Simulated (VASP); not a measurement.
# YCo5: magnetic moments, functional by functional, part 2 of 2

Aim: the magnetic moments of YCo5 at several levels of theory. The starting structure is a measured crystal structure from the Crystallography Open Database. The reference starts from ferromagnetic moments.

VASP 6.6.1.

Results so far: PBEsol 1.56 μB on Co; LDA 1.44 μB on Co; PBE 1.57 μB on Co.

**5. Run with r2SCAN**

Level of this step: r2SCAN, spin-polarised from a ferromagnetic start; plane waves and PAW (Y_sv, Co) (VASP).

r2SCAN adds the kinetic-energy density, costs more than a GGA and is run with LASPH.

INCAR reads:

```
SYSTEM = YCo5
PREC = Accurate
ENCUT = 400
EDIFF = 1E-06
NELM = 150
ISMEAR = 1
SIGMA = 0.1
LREAL = .FALSE.
ALGO = Normal
METAGGA = R2SCAN
LASPH = .TRUE.
NBANDS = 37
ISPIN = 2
MAGMOM = 0 2 2 2 2 2
LMAXMIX = 4
LORBIT = 11
LWAVE = .FALSE.
LCHARG = .FALSE.
KPAR = 4
```

POSCAR reads:

```
YCo5
1.0
    4.9420000000      0.0000000000      0.0000000000
   -2.4710000000      4.2798975455      0.0000000000
    0.0000000000      0.0000000000      3.9760000000
Y Co
1 5
Direct
    0.0000000000      0.0000000000      0.0000000000
    0.0000000000      0.5000000000      0.5000000000
    0.5000000000      0.5000000000      0.5000000000
    0.5000000000      0.0000000000      0.5000000000
    0.6666666667      0.3333333333      0.0000000000
    0.3333333333      0.6666666667      0.0000000000
```

KPOINTS reads:

```
Automatic mesh
0
Gamma
6 6 8
0 0 0
```

The projector-augmented-wave data sets are Y_sv and Co (PBE family, release 64).

Command:

```bash
> mpirun -np 4 vasp_std
```

Output:

```text
[banner, memory and clock lines left out]
running    4 mpi-ranks, on    1 nodes
[...]
[... a notice as in an earlier step ...]

 LDA part: xc-table for (None), standard interpolation
 POSCAR, INCAR and KPOINTS ok, starting setup
[...]
entering main loop
       N       E                     dE             d eps       ncg     rms          rms(c)
DAV:   1     0.350033558966E+03    0.35003E+03   -0.21990E+04  5180   0.162E+03
DAV:   2    -0.687897245246E+02   -0.41882E+03   -0.40284E+03  5185   0.388E+02
DAV:   3    -0.102726021895E+03   -0.33936E+02   -0.30653E+02  5791   0.132E+02
DAV:   4    -0.105002607722E+03   -0.22766E+01   -0.22455E+01  8519   0.271E+01
[...]
DAV:  20    -0.869278354853E+02   -0.71037E-05   -0.10042E-05  6432   0.510E-02    0.119E-02
DAV:  21    -0.869278367812E+02   -0.12959E-05   -0.53110E-06  5990   0.309E-02    0.779E-03
DAV:  22    -0.869278367341E+02    0.47075E-07   -0.17007E-06  3337   0.169E-02
   1 F= -.86927837E+02 E0= -.86927220E+02  d E =-.184968E-02  mag=     7.7420
```

The job ended after 2.8 min (4 MPI ranks of Intel Xeon Platinum 8375C at 2.90GHz (Ice Lake), shared host; peak memory 1.1 GiB; 11 min of CPU time).

From OUTCAR (step 5):

```text
  Total       -1.6244229     -1.6244229     -2.8025571     -0.0000000     -0.0000000      0.0000000
  in kB      -30.9476156    -30.9476156    -53.3927830     -0.0000000     -0.0000000      0.0000000
  external PRESSURE =     -38.4293381 kB  Pullay stress =       0.0000000 kB

  FREE ENERGIE OF THE ION-ELECTRON SYSTEM (eV)
  ---------------------------------------------------
  free  energy   TOTEN  =       -86.9278367341 eV

  energy  without entropy=      -86.9259870552  energy(sigma->0) =      -86.92722017

 magnetization (x)
# of ion       s       p       d       f       tot
--------------------------------------------------
    1       -0.023  -0.142  -0.332  -0.008  -0.504
    2       -0.001  -0.076   1.863   0.000   1.786
    3       -0.001  -0.076   1.863   0.000   1.786
    4       -0.001  -0.076   1.863   0.000   1.786
    5        0.008  -0.087   1.803   0.000   1.724
    6        0.008  -0.087   1.803   0.000   1.724
--------------------------------------------------
tot         -0.010  -0.543   8.863  -0.008   8.303

[... 3 parts as in an earlier step ...]

[... 1 further part left out ...]
[key lines of the parts left out:]
E-fermi :   7.9623
```

r2SCAN: the moments inside the Co spheres have a mean size of 1.76 μB, and the cell carries 7.74 μB, with no gap.

**6. Run with PBEsol + spin-orbit coupling**

Spin-orbit coupling is switched on in this step. This run uses a 6×6×6 mesh.

INCAR reads:

```
SYSTEM = YCo5
PREC = Accurate
ENCUT = 400
EDIFF = 1E-06
NELM = 150
ISMEAR = 1
SIGMA = 0.1
LREAL = .FALSE.
ALGO = Normal
GGA = PS
LNONCOLLINEAR = .TRUE.
MAGMOM = 0 0 0 0 0 2 0 0 2 0 0 2 0 0 2 0 0 2
NBANDS = 68
GGA_COMPAT = .FALSE.
LASPH = .TRUE.
LSORBIT = .TRUE.
LORBMOM = .TRUE.
ISYM = -1
LMAXMIX = 4
LORBIT = 11
LWAVE = .FALSE.
LCHARG = .FALSE.
KPAR = 4
```

POSCAR is that of step 5.

KPOINTS reads:

```
Automatic mesh
0
Gamma
6 6 6
0 0 0
```

Command:

```bash
> mpirun -np 4 vasp_ncl
```

Output:

```text
[banner, memory and clock lines left out]
running    4 mpi-ranks, on    1 nodes
[...]
[... a notice as in an earlier step ...]

 LDA part: xc-table for (Slater+PW92), standard interpolation
 POSCAR, INCAR and KPOINTS ok, starting setup
[...]
entering main loop
       N       E                     dE             d eps       ncg     rms          rms(c)
DAV:   1     0.441234011191E+03    0.44123E+03   -0.20418E+04 29376   0.169E+03
DAV:   2     0.142778992774E+00   -0.44109E+03   -0.42848E+03 29376   0.437E+02
DAV:   3    -0.469089510212E+02   -0.47052E+02   -0.41700E+02 31144   0.163E+02
DAV:   4    -0.530158026303E+02   -0.61069E+01   -0.58520E+01 55360   0.435E+01
[...]
DAV:  53    -0.459817770159E+02    0.11635E-05   -0.39708E-05 28124   0.370E-02    0.337E-03
DAV:  54    -0.459817761424E+02    0.87357E-06   -0.17433E-05 28516   0.250E-02    0.265E-03
DAV:  55    -0.459817757970E+02    0.34537E-06   -0.80340E-06 28508   0.175E-02
   1 F= -.45981776E+02 E0= -.45979895E+02  d E =-.564121E-02  mag=    -0.0094     0.0010     7.0463
```

Run time: 31 min. Hardware: 4 MPI ranks; peak memory 4.8 GiB; 2.1 h of CPU time.

OUTCAR, selected parts (step 6):

```text
  Total       -5.1008281     -5.1006572     -5.8318936      0.0002746      0.0000833      0.0001696
  in kB      -97.1781844    -97.1749291   -111.1060444      0.0052314      0.0015871      0.0032319
  external PRESSURE =    -101.8197193 kB  Pullay stress =       0.0000000 kB

 POSITION                                       TOTAL-FORCE (eV/Angst)
 -----------------------------------------------------------------------------------
      0.00000      0.00000      0.00000         0.000014      0.000028     -0.000015
     -1.23550      2.13995      1.98800        -0.000010     -0.000050      0.001182
      1.23550      2.13995      1.98800         0.000033      0.000136      0.000941
      2.47100      0.00000      1.98800         0.000079      0.000042     -0.001154
      2.47100      1.42663      0.00000         0.000049     -0.000070     -0.000247
     -0.00000      2.85327      0.00000        -0.000165     -0.000087     -0.000707
 -----------------------------------------------------------------------------------
    total drift:                                0.000148     -0.000378      0.000344

  FREE ENERGIE OF THE ION-ELECTRON SYSTEM (eV)
  ---------------------------------------------------
  free  energy   TOTEN  =       -45.9817757970 eV

  energy  without entropy=      -45.9761345840  energy(sigma->0) =      -45.97989539

 magnetization (x)
# of ion       s       p       d       f       tot
--------------------------------------------------
    1        0.000   0.000   0.000   0.000   0.000
    2        0.000   0.000  -0.002   0.000  -0.002
    3        0.000   0.000  -0.002   0.000  -0.002
    4       -0.000   0.000  -0.002   0.000  -0.002
    5        0.000   0.000  -0.002   0.000  -0.002
    6        0.000   0.000  -0.002   0.000  -0.002
--------------------------------------------------
tot          0.000   0.000  -0.010   0.000  -0.010

 magnetization (y)
# of ion       s       p       d       f       tot
--------------------------------------------------
    1       -0.000  -0.000  -0.000   0.000  -0.000
    2       -0.000  -0.000   0.000   0.000   0.000
    3        0.000   0.000   0.000   0.000   0.000
    4        0.000   0.000   0.000   0.000   0.000
    5       -0.000  -0.000   0.000   0.000   0.000
    6        0.000   0.000   0.000   0.000   0.000
--------------------------------------------------
tot          0.000   0.000   0.001   0.000   0.001

 magnetization (z)
# of ion       s       p       d       f       tot
--------------------------------------------------
    1       -0.016  -0.081  -0.224  -0.002  -0.324
    2       -0.005  -0.036   1.572   0.000   1.532
    3       -0.005  -0.036   1.573   0.000   1.532
    4       -0.005  -0.036   1.572   0.000   1.532
    5        0.002  -0.041   1.535   0.000   1.496
    6        0.002  -0.042   1.535   0.000   1.495
--------------------------------------------------
tot         -0.027  -0.271   7.563  -0.002   7.263

[... 1 part as in an earlier step ...]

[... 2 further parts left out ...]
[key lines of the parts left out:]
E-fermi :   7.5614
```

PBEsol + spin-orbit coupling: the moments inside the Co spheres have a mean size of 1.52 μB, and the cell carries 7.05 μB, with no gap.

**7. Run with PBEsol from a ferrimagnetic start**

INCAR reads:

```
SYSTEM = YCo5
PREC = Accurate
ENCUT = 400
EDIFF = 1E-06
NELM = 150
ISMEAR = 1
SIGMA = 0.1
LREAL = .FALSE.
ALGO = Normal
GGA = PS
NBANDS = 37
ISPIN = 2
MAGMOM = 0 2 -2 2 -2 2
LMAXMIX = 4
LORBIT = 11
LWAVE = .FALSE.
LCHARG = .FALSE.
KPAR = 4
```

POSCAR is that of step 6.

KPOINTS reads:

```
Automatic mesh
0
Gamma
6 6 8
0 0 0
```

Command:

```bash
> mpirun -np 4 vasp_std
```

Output:

```text
[... set-up lines as in an earlier step ...]
 entering main loop
       N       E                     dE             d eps       ncg     rms          rms(c)
DAV:   1     0.384191808165E+03    0.38419E+03   -0.21144E+04  9620   0.155E+03
DAV:   2    -0.204271962376E+02   -0.40462E+03   -0.39111E+03  9630   0.377E+02
DAV:   3    -0.510678768794E+02   -0.30641E+02   -0.28195E+02 10581   0.124E+02
DAV:   4    -0.529817298776E+02   -0.19139E+01   -0.18949E+01 15503   0.256E+01
[...]
DAV:  38    -0.452338574530E+02   -0.28400E-05   -0.20410E-05 10508   0.590E-02    0.203E-02
DAV:  39    -0.452338573385E+02    0.11447E-06   -0.11988E-05  8680   0.381E-02    0.483E-03
DAV:  40    -0.452338574650E+02   -0.12651E-06   -0.15457E-06  5162   0.923E-03
   1 F= -.45233857E+02 E0= -.45232734E+02  d E =-.337037E-02  mag=    -0.2965
```

Elapsed: 3.3 min, on 4 MPI ranks; peak memory 1.4 GiB; 13 min of CPU time.

OUTCAR, selected parts (step 7):

```text
  Total       -6.7844190     -6.8256345     -9.3276598     -0.0356937      0.0000000      0.0000000
  in kB     -129.2530356   -130.0382525   -177.7054686     -0.6800177      0.0000000      0.0000000
  external PRESSURE =    -145.6655856 kB  Pullay stress =       0.0000000 kB

 POSITION                                       TOTAL-FORCE (eV/Angst)
 -----------------------------------------------------------------------------------
      0.00000      0.00000      0.00000         0.023997     -0.013855      0.000000
     -1.23550      2.13995      1.98800         0.149796     -0.031395      0.000000
      1.23550      2.13995      1.98800         0.135045     -0.077968      0.000000
      2.47100      0.00000      1.98800         0.102087     -0.114030      0.000000
      2.47100      1.42663      0.00000        -0.198694      0.114716      0.000000
     -0.00000      2.85327      0.00000        -0.212232      0.122532      0.000000
 -----------------------------------------------------------------------------------
    total drift:                                0.000001     -0.000001     -0.000000

  FREE ENERGIE OF THE ION-ELECTRON SYSTEM (eV)
  ---------------------------------------------------
  free  energy   TOTEN  =       -45.2338574650 eV

  energy  without entropy=      -45.2304870946  energy(sigma->0) =      -45.23273401

 magnetization (x)
# of ion       s       p       d       f       tot
--------------------------------------------------
    1        0.001   0.003   0.008   0.000   0.012
    2        0.003   0.005   0.243   0.000   0.251
    3       -0.005  -0.006  -0.732   0.000  -0.744
    4        0.003   0.005   0.243   0.000   0.251
    5       -0.005  -0.007  -1.277   0.000  -1.289
    6        0.006   0.010   1.198   0.000   1.214
--------------------------------------------------
tot          0.002   0.010  -0.318   0.000  -0.306

[... 1 part as in an earlier step ...]

[... 2 further parts left out ...]
[key lines of the parts left out:]
E-fermi :   7.2835
```

PBEsol from a ferrimagnetic start: the moments inside the Co spheres have a mean size of 0.75 μB, and the cell carries 0.30 μB, with no gap. Against the ferromagnetic start the energy is +108.4 meV an atom.

**8. The runs compared**

```csv
run,mean size of the moment on Y (μB),mean size of the moment on Co (μB),cell (μB),gap on the mesh (eV),core minutes
PBEsol,0.31,1.56,7.3,none,3.8
LDA,0.24,1.44,6.83,none,4.0
PBE,0.32,1.57,7.3,none,3.53
r2SCAN,0.5,1.76,7.74,none,11.1
PBEsol + spin-orbit coupling,0.32,1.52,7.05,none,125.0
PBEsol from a ferrimagnetic start,0.01,0.75,0.3,none,13.2
```

Core minutes are wall time times ranks of the run shown, on a shared host.

**9. What came out**

| Property | Result |
| --- | --- |
| mean size of the moment on Co, PBEsol | 1.56 μB |
| mean size of the moment on Co, LDA | 1.44 μB |
| mean size of the moment on Co, PBE | 1.57 μB |
| mean size of the moment on Co, r2SCAN | 1.76 μB |
| mean size of the moment on Co, PBEsol + spin-orbit coupling | 1.52 μB |
| mean size of the moment on Co, PBEsol from a ferrimagnetic start | 0.75 μB |

**Reading.** From the same magnetic start, the Co moment of YCo5 lies between 1.44 μB (LDA) and 1.76 μB (r2SCAN). With PBEsol the ferromagnetic start ends lower, by 108.4 meV an atom. LASPH is on in some of these runs and off in others, which adds a little to the differences. Not all runs use one mesh, which bears on small differences. Orbital moments aren't included. Moments are counted inside the PAW spheres, so the part between the atoms is missing from them. The magnetic order was set by hand and not searched for; longer or canted orders weren't tried. The orders are compared on one fixed geometry, and relaxing each could change the distance or its sign. Further runs on this material are not shown.

**A fault in the set-up: LASPH was left off**

The input of the single point in step 7 doesn't set LASPH, which is off by default. Inside the PAW spheres, exchange and correlation then miss part of what the density's non-spherical shape contributes. That usually matters most for d and f shells, such as those of Y and Co, and VASP doesn't warn of it.

The rerun turns LASPH on. Its thresholds are tighter too, and the first input is also run with tightened thresholds, to tell their effect from the setting's. Changes to INCAR:

```diff
-EDIFF = 1E-06
+EDIFF = 1E-08
-NELM = 150
+NELM = 300
+LASPH = .TRUE.
```

Started by `mpirun -np 4 vasp_std`, it ends with:

```text
DAV:  44    -0.452390116430E+02   -0.44001E-08   -0.35895E-07 14169   0.661E-03    0.142E-03
DAV:  45    -0.452390116515E+02   -0.84628E-08   -0.17107E-07 12385   0.396E-03    0.393E-04
DAV:  46    -0.452390116529E+02   -0.14152E-08   -0.15794E-08  5709   0.115E-03
   1 F= -.45239012E+02 E0= -.45237902E+02  d E =-.332906E-02  mag=    -0.3521
```

Before and after:

| run | LASPH | moment of the cell (μB) | largest atomic moment (μB) | largest force (eV/Å) | wall time |
| --- | --- | --- | --- | --- | --- |
| first run | off | 0.296 | 1.289 | 0.245 | 3.3 min |
| tighter thresholds | off | 0.298 | 1.289 | 0.246 | 3.7 min |
| rerun | on | 0.352 | 1.287 | 0.265 | 3.9 min |

The first run was on 4 MPI ranks of Intel Xeon Platinum 8375C at 2.90GHz (Ice Lake), shared host. The new runs used another build of VASP 6.6.1, on 4 MPI ranks of AMD EPYC (Zen 3) in a virtual machine, shared host.

Other runs of this study shared this setting, and were rerun too:

| run | quantity | first | rerun | wall time, on various hosts |
| --- | --- | --- | --- | --- |
| PBEsol single point, 6×6×8 mesh, ENCUT 400 eV, MAGMOM 0 2 2 2 2 2 | largest atomic moment (μB) | 1.574 | 1.577 | 57 s (4 ranks) → 54 s (4 ranks) |
| PBEsol single point, 4×4×4 mesh, ENCUT 400 eV, MAGMOM 0 2 2 2 2 2 | largest atomic moment (μB) | 1.561 | 1.566 | 29 s (4 ranks) → 40 s (4 ranks) |
| PBEsol single point, 6×6×8 mesh, ENCUT 430 eV, MAGMOM 0 2 2 2 2 2 | largest atomic moment (μB) | 1.574 | 1.577 | 76 s (4 ranks) → 67 s (4 ranks) |

These results rest on several runs, and are worked out again with the rerun of each one that had the fault:

| result | first | from the reruns | change |
| --- | --- | --- | --- |
| energy of the antiparallel start less the parallel one, PBEsol (meV/atom) | 108.4 | 108.8 | +0.3 |

The moment of the cell goes from 0.296 to 0.352 μB (+18.8 %) and the largest force goes from 0.245 to 0.265 eV/Å (+8.3 %). Single force components change by up to 0.018 eV/Å. The new values replace the first ones. The other numbers above are still those of the first settings.

[Lines on the potential files, build, host, timing and source positions are cut from VASP's logs without a mark.]

[Logs are printed without paths, hosts, clocks, repeated set-up lines and the standing remarks that a program may print on its own settings, such as how far it seeks lower states.]

[Hosts, paths, dates, database ids (printed as entryN), source tags and the programs' standing remarks are cut or masked in the printed files.]
